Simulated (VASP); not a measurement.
# BiP in VASP: further runs, part 2 of 2

VASP 6.6.1.

## (3) Relaxation of cell and atoms, PBE

This run uses another cell than the first one, of 125.96 Å³/atom, 0.728 times its volume.

INCAR

```
SYSTEM = BiP
ALGO     = Normal         ! electronic algorithm
DIPOL    = 0.5 0.5 0.500
EDIFF    = 1E-7           ! SCF threshold, eV
EDIFFG   = -0.02          ! ionic threshold
ENCUT    = 600            ! plane-wave cutoff, eV
GGA      = PE             ! functional
IBRION   = 2              ! ionic algorithm
IDIPOL   = 3            
ISIF     = 3              ! what is computed and relaxed
ISMEAR   = -1             ! smearing method
LASPH    = .True.         ! aspherical terms in the spheres
LCHARG   = .False.        ! write CHGCAR
LDIPOL   = .True.       
LREAL    = .False.        ! projectors in reciprocal space
LWAVE    = .False.        ! write WAVECAR
NELM     = 60             ! most SCF steps
NSW      = 70             ! ionic steps
PREC     = Accurate       ! precision mode
SIGMA    = 0.05           ! smearing width, eV
```

KPOINTS

```
k-points
0
Gamma
  8 8 1
  0 0 0
```

POSCAR

```
BiP
1.0
    4.1108635500      0.0000000000      0.0000000000
    2.0554317800      3.5601122700      0.0000000000
    0.0000000000      0.0000000000     17.2136312100
Bi P
1 1
Direct
    0.6666666700      0.6666666700      0.5393231800
    0.0000000000      0.0000000000      0.4606768200
```

Potentials or basis: VASP PAW PBE potentials, release 64 (Bi_d, P).

Launch:

```bash
$ cat potpaw_PBE.64/Bi_d/POTCAR potpaw_PBE.64/P/POTCAR > POTCAR
$ mpirun -np 1 vasp_std > vasp.out
```

OUTCAR:

```text
SYSTEM = BiP
   EDIFF = 1E-7
   EDIFFG = -0.02
   ENCUT = 600
   GGA = PE
   IBRION = 2
   ISIF = 3
   ISMEAR = -1
   LASPH = .True.
   LREAL = .False.
   NELM = 60
   NSW = 70
   PREC = Accurate

 ion  position               nearest neighbor table
   1  0.667  0.667  0.539-   2 2.73   2 2.73   2 2.73
   2  0.000  0.000  0.461-   1 2.73   1 2.73   1 2.73

  LATTYP: Found a hexagonal cell.
 ALAT       =     4.1108635561
 C/A-ratio  =     4.1873516294

  Lattice vectors:

 A1 = (  -2.0554317800,  -3.5601122700,   0.0000000000)
 A2 = (   4.1108635500,   0.0000000000,   0.0000000000)
 A3 = (   0.0000000000,   0.0000000000,  17.2136312100)

Analysis of symmetry for initial positions (statically):
=====================================================================
 Subroutine PRICEL returns:
 Original cell was already a primitive cell.

 Routine SETGRP: Setting up the symmetry group for a
 hexagonal supercell.

 Subroutine GETGRP returns: Found  6 space group operations
 (whereof  6 operations were pure point group operations)
 out of a pool of 24 trial point group operations.

The static configuration has the point symmetry C_3v.

Analysis of symmetry for dynamics (positions and initial velocities):
[... 296 lines left out ...]

 Free energy of the ion-electron system (eV)
  ---------------------------------------------------
  ext. energy  EPLUGINS =         0.00000000
  ---------------------------------------------------
  free energy    TOTEN  =        -8.79537191 eV

  energy without entropy =       -8.79537187  energy(sigma->0) =       -8.79537189

 E-fermi :  -1.9163     XC(G=0):  -3.0059

 val. band max:       -2.6551749329   @ k =   0.0000   0.0000   0.0000
 cond. band min:      -1.2001148179   @ k =   0.0000   0.0000   0.0000
 fundamental gap:      1.4550601150
 Fermi energy:        -1.9162730843

 k-point     1 :       0.0000    0.0000    0.0000
  band No.  band energies     occupation
      1     -24.8480      2.00000
      2     -24.8480      2.00000
      3     -24.7714      2.00000
      4     -24.7674      2.00000
      5     -24.7674      2.00000
      6     -15.2485      2.00000
      7      -9.5980      2.00000
      8      -3.0090      2.00000
      9      -2.6552      2.00000
     10      -2.6552      2.00000
     11      -1.2001      0.00000
     12       0.9357      0.00000
     13       0.9357      0.00000
     14       1.4972      0.00000
[... 141 lines left out ...]
      3     -24.7878      2.00000
      4     -24.7777      2.00000
      5     -24.7347      2.00000
      6     -12.7341      2.00000
      7     -11.4702      2.00000
      8      -6.1441      2.00000
      9      -4.6315      2.00000
     10      -4.0784      2.00000
     11      -0.5374      0.00000
     12       1.0575      0.00000
     13       1.5643      0.00000
     14       4.2384      0.00000

------------------------ aborting loop because EDIFF is reached ----------------------------------------

 vacuum level on the upper side and lower side of the slab       (xc-potential included)        -0.712         0.696

  FORCE on cell =-STRESS in cart. coord.  units (eV):
  Direction    XX          YY          ZZ          XY          YZ          ZX
  --------------------------------------------------------------------------------------
  -------------------------------------------------------------------------------------
  Total        0.0227179      0.0227179     -0.0024894      0.0000000     -0.0000000     -0.0000000
  in kB        0.1580036      0.1580036     -0.0173136      0.0000000     -0.0000000     -0.0000000
  external PRESSURE =       0.0995645 kB  Pullay stress =       0.0000000 kB
[... 17 lines left out ...]
  FREE ENERGIE OF THE ION-ELECTRON SYSTEM (eV)
  ---------------------------------------------------
  free  energy   TOTEN  =        -8.7953719054 eV

  energy  without entropy=       -8.7953718652  energy(sigma->0) =       -8.79537189

 reached required accuracy - stopping structural energy minimisation

 vacuum level on the upper side and lower side of the slab         1.784         3.254
```

OSZICAR:

```text
N       E                     dE             d eps       ncg     rms          rms(c)
DAV:   1     0.133196161635E+03    0.13320E+03   -0.94937E+03   336   0.120E+03
DAV:   2     0.351493643227E+01   -0.12968E+03   -0.12767E+03   322   0.261E+02
DAV:   3    -0.877490488920E+01   -0.12290E+02   -0.12202E+02   376   0.900E+01
[... 94 lines left out ...]
DAV:  13    -0.879537108215E+01    0.30017E-06   -0.98382E-08   300   0.157E-03    0.341E-04
DAV:  14    -0.879537150048E+01   -0.41834E-06   -0.25212E-07   258   0.135E-03    0.203E-04
DAV:  15    -0.879537173420E+01   -0.23372E-06   -0.19867E-08   214   0.525E-04    0.129E-04
DAV:  16    -0.879537187476E+01   -0.14056E-06   -0.19731E-08   226   0.425E-04    0.458E-05
DAV:  17    -0.879537190544E+01   -0.30682E-07   -0.30536E-09   230   0.197E-04
   5 F= -.87953719E+01 E0= -.87953719E+01  d E =-.174983E-01
```

CONTCAR:

```text
BiP
   1.00000000000000
     3.8765621948950519   -0.0000000003306854    0.0000000000000000
     1.9382811018761659    3.3572013434506882    0.0000000000000000
     0.0000000000000001   -0.0000000000000000   17.7005596941758192
  Bi              P
     1     1
Direct
     0.6666666699999979    0.6666666699999979    0.5416933305084560
     1.0000000000000000    0.0000000000000000    0.4583066694915441

  0.00000000E+00  0.00000000E+00  0.00000000E+00
  0.00000000E+00  0.00000000E+00  0.00000000E+00
```

It took 4 min on 1 thread of Intel Xeon 6975P-C (Granite Rapids), shared host; peak memory 0.48 GiB.

What came out:

```
Free energy                            : -8.7954 eV
Relaxed cell                           : a = 3.877 Å, b = 3.877 Å, c = 17.701 Å, α = 90.00°, β = 90.00°, γ = 60.00°
Space group after relaxing (to 0.05 Å) : P3m1 (No. 156)
Energy gained by relaxing              : 65.2 meV/atom
Ionic steps                            : 5
Band gap on the k mesh                 : 1.46 eV, direct
```

The path:
```csv
step,energy change (eV),largest force (eV/Å),pressure (GPa),volume (Å³)
1,0.0000,0.3336,-0.67,251.92
2,-0.1084,0.5382,0.11,233.10
3,-0.1129,0.5917,0.34,228.78
4,-0.1222,0.3880,-0.20,231.41
5,-0.1304,0.0003,0.01,230.36
```

Final structure:
```cif
data_structure
_symmetry_space_group_name_H-M 'P 1'
_symmetry_Int_Tables_number 1
_cell_length_a 3.8766
_cell_length_b 3.8766
_cell_length_c 17.7006
_cell_angle_alpha 90.000
_cell_angle_beta 90.000
_cell_angle_gamma 60.000
_cell_volume 230.36
loop_
_atom_site_label
_atom_site_type_symbol
_atom_site_fract_x
_atom_site_fract_y
_atom_site_fract_z
_atom_site_occupancy
Bi1 Bi 0.66667 0.66667 0.54169 1
P1 P 0.00000 0.00000 0.45831 1
```

Caveat: spin-orbit coupling is left out, which moves the levels of the heavy elements.

Follow-up:

A setting needs another look in one of the VASP runs behind these results (BiP, PBE, 8×8×1 mesh). ISIF = 3 relaxes the whole cell, including the vector across the vacuum. That length has no physical value to relax to, so the relaxed volume means nothing, and if the vacuum shrinks the periodic images begin to interact. Only the in-plane vectors should relax.

The run was repeated with this line in the INCAR, all else as before:

```
LATTICE_CONSTRAINTS = .TRUE. .TRUE. .FALSE.
```

|  | first run | second run |
| --- | --- | --- |
| length of the vector across the vacuum (Å) | 17.701 | 17.214 |
| relaxed length of the first cell vector (Å) | 3.877 | 3.880 |
| relaxed length of the second cell vector (Å) | 3.877 | 3.880 |
| gap on the k mesh (eV) | 1.46 | 1.45 |

The first run's third vector and volume are artefacts of the relaxation. The in-plane vectors differ by up to 0.003 Å between the runs.

Both runs used VASP 6.6.1, the later one in a build with local bug fixes that don't change this comparison. The second took 235 s on one core of an Intel Xeon 6975P-C, on a shared host.
